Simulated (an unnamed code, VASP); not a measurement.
# HfTeSe (1T-HfSeTe bilayer, AA): VASP beside the unnamed code, part 2 of 2

Wanted: the spread between two codes on one cell, functional and k mesh. The structure shown is the start of the unnamed-code relaxation below; VASP solves that cell, so the two are compared at the walk's first step.

VASP 6.6.1 and the unnamed code.

So far: The structure; the unnamed code: relaxation, r2SCAN with D4; VASP: single point, r2SCAN with D4, start cell.

## (3) VASP: single point, r2SCAN with D4, start cell (continued)

Level of this step: r2SCAN with D4; plane waves and PAW (Te, Hf_pv, Se) (VASP).

Numbers of over 12 decimals in the logs are rounded to 6 here.

OUTCAR, selected parts (step 3):

```text
ion  position               nearest neighbor table
   1  0.667  0.333  0.399-   3 2.98   3 2.98   3 2.98
   2  0.667  0.333  0.531-   4 2.97   4 2.97   4 2.97
   3  1.000  1.000  0.437-   5 2.79   5 2.80   5 2.80   1 2.98   1 2.98   1 2.98
   4  1.000  1.000  0.569-   6 2.79   6 2.80   6 2.80   2 2.97   2 2.97   2 2.97
   5  0.333  0.667  0.469-   3 2.79   3 2.80   3 2.80
   6  0.333  0.667  0.601-   4 2.79   4 2.80   4 2.80

  LATTYP: Found a hexagonal cell.
 ALAT       =     3.8650000000
 C/A-ratio  =    13.4543743855

 Subroutine GETGRP returns: Found  6 space group operations
 (whereof  6 operations were pure point group operations)

The static configuration has the point symmetry C_3v.

 Found     19 irreducible k-points:

   k-points           NKPTS =     19   k-points in BZ     NKDIM =     19   number of bands    NBANDS=     28

   dimension x,y,z NGX =    28 NGY =   28 NGZ =  360
   dimension x,y,z NGXF=    56 NGYF=   56 NGZF=  720

   ENCUT  =  440.0 eV  32.34 Ry    5.69 a.u.   6.61  6.61 88.94*2*pi/ulx,y,z

   NELECT =      44.0000    total number of electrons

 k-points in reciprocal lattice and weights: Automatic mesh
   0.00000000  0.00000000  0.00000000       0.007
   0.08333333  0.00000000  0.00000000       0.042
   0.16666667  0.00000000  0.00000000       0.042
   0.25000000  0.00000000  0.00000000       0.042
   0.33333333 -0.00000000  0.00000000       0.042
   0.41666667  0.00000000  0.00000000       0.042
   0.50000000  0.00000000  0.00000000       0.021
   0.08333333  0.08333333  0.00000000       0.042
   0.16666667  0.08333333  0.00000000       0.083
[...]
0.33333333  0.25000000  0.00000000       0.083
   0.33333333  0.33333333  0.00000000       0.014

 dipolmoment           0.000000      0.000000      0.031805 electrons x Angstroem

 average (electrostatic) potential at core
       1-101.4761       2-101.4550       3 -52.3347       4 -52.2891       5 -65.1394
       6 -64.9827

 E-fermi :  -2.5958

 k-point     1 :       0.0000    0.0000    0.0000
  band No.  band energies     occupation
    ...
     16      -4.9483      2.00000
     17      -4.9483      2.00000
     18      -4.0260      2.00000
     19      -2.5544      0.60819
     20      -2.5544      0.60818
     21      -2.4382      0.08208
     22      -2.4382      0.08208
     23      -1.5977      0.00000
     24      -1.4855      0.00000
     25      -1.4855      0.00000
    ...

 k-point     2 :       0.0833    0.0000    0.0000
  band No.  band energies     occupation
    ...
     18      -3.9541      2.00000
     19      -3.1976      1.99999
     20      -3.0988      1.99991
     21      -2.8108      1.97320
     22      -2.6942      1.75493
     23      -1.6038      0.00000
     24      -1.4817      0.00000
     25      -1.2340      0.00000
     26      -1.2226      0.00000
     27      -1.1515      0.00000
    ...

 k-point     3 :       0.1667    0.0000    0.0000
  band No.  band energies     occupation
    ...
     18      -4.3885      2.00000
     19      -4.1322      2.00000
     20      -3.8059      2.00000
     21      -3.2187      1.99999
     22      -3.1029      1.99992
     23      -1.8050      0.00000
     24      -1.6978      0.00000
     25      -0.9571      0.00000
     26      -0.8034      0.00000
     27      -0.7256      0.00000
    ...

  DFT-D4 for vdW energy calculation

  Edisp (eV):   -0.52800

  Total      -4.97664    -4.97664   -12.33183     0.00000     0.00000     0.00000
  in kB     -11.85235   -11.85235   -29.36942     0.00000     0.00000     0.00000
  external pressure =      -17.69 kB  Pullay stress =        0.00 kB

  energy-cutoff  :      440.00
  volume of cell :      672.73
      direct lattice vectors                 reciprocal lattice vectors
     3.865000000  0.000000000  0.000000000     0.258732212  0.149379121  0.000000000
    -1.932500000  3.347188000  0.000000000     0.000000000  0.298758241  0.000000000
     0.000000000  0.000000000 52.001157000     0.000000000  0.000000000  0.019230341

 POSITION                                       TOTAL-FORCE (eV/Angst)
 -----------------------------------------------------------------------------------
      1.93250      1.11573     20.75000        -0.000000      0.000000      1.483186
      1.93250      1.11573     27.60058        -0.000000      0.000000      1.445042
      1.93250      3.34719     22.71754         0.000000     -0.000000      0.433469
      1.93250      3.34719     29.56812         0.000000      0.000000      0.511753
      0.00000      2.23146     24.40058         0.000000     -0.000000     -1.918922
      0.00000      2.23146     31.25116        -0.000000      0.000000     -1.954528
 -----------------------------------------------------------------------------------
    total drift:                               -0.000001      0.000659      0.039656

  FREE ENERGIE OF THE ION-ELECTRON SYSTEM (eV)
  ---------------------------------------------------
  free  energy   TOTEN  =      -177.1970329971 eV

  energy  without entropy=     -177.1883031174  energy(sigma->0) =     -177.19266806

 vacuum level on the upper side and lower side of the slab         2.573         2.156

 total charge
# of ion       s       p       d       tot
------------------------------------------
    1        1.382   2.049   0.030   3.460
    2        1.385   2.040   0.031   3.456
    3        0.290   6.367   1.306   7.964
    4        0.292   6.370   1.300   7.962
    5        1.460   2.390   0.024   3.875
    6        1.459   2.389   0.023   3.871
--------------------------------------------------
tot          6.269  21.605   2.714  30.588

[... 3 further parts left out ...]
```

## (4) Side by side

Known differences besides the potentials themselves: VASP keeps PBE cores, the unnamed code makes them for the functional; the unnamed code cuts the interaction across the vacuum, VASP repeats the sheet with a dipole correction (LDIPOL); the data sets hold 116 valence electrons in the unnamed code (on its default PAW (the set named soft_2) files) and 44 in VASP; the cutoff is 500 eV in the unnamed code and 440 eV in VASP. Total energies have different zeros and are not compared.

Forces (eV/Å; atoms numbered as in POSCAR):

| atom | unnamed code x, y, z | VASP x, y, z |
| --- | --- | --- |
| Te1 | 0.000, 0.000, 1.413 | 0.000, 0.000, 1.483 |
| Te2 | 0.000, 0.000, 1.403 | 0.000, 0.000, 1.445 |
| Hf3 | 0.000, 0.000, 0.427 | 0.000, 0.000, 0.433 |
| Hf4 | 0.000, 0.000, 0.493 | 0.000, 0.000, 0.512 |
| Se5 | 0.000, 0.000, -1.854 | 0.000, 0.000, -1.919 |
| Se6 | 0.000, 0.000, -1.883 | 0.000, 0.000, -1.955 |

The forces differ by 30 meV/Å r.m.s., which is 3.6 % of the r.m.s. force of 0.825 eV/Å (both taken over all components). VASP's last cycles still show a density residual of 2e-02, so its state may not be settled. Where the cell holds vacuum, a pressure given here is an average over it and none of the material.

## (5) Summary of results

* r.m.s. force difference (single point, r2SCAN with D4, start cell): 3.6 % of the r.m.s. force

In words: The r.m.s. force difference is 3.6 % of the r.m.s. force (single point, r2SCAN with D4, start cell), beyond the 3 % picked in this series as the mark of a large difference. The data sets hold unlike numbers of valence electrons (116 in the unnamed code and 44 in VASP), so part of the differences may come from the potentials. What causes the difference of the single point, r2SCAN with D4, start cell pair stays open here. VASP runs on this material, other cells and data sets included, that failed, at least at their first try: single point, r2SCAN (not converged) and single point, r2SCAN (timeout). Such differences can come from data sets, numerical settings and the points named under the comparisons, not from the functional's error against experiment.

[Lines on the potential files, build, host, timing and source positions are cut from VASP's logs without a mark.]

[Logs are printed without paths, hosts, clocks, repeated set-up lines and the standing remarks that a program may print on its own settings, such as how far it seeks lower states.]

[Hosts, paths, dates, database ids (printed as entryN), source tags and the programs' standing remarks are cut or masked in the printed files.]

[VASP runs that did not converge can be left out without a line of their own.]
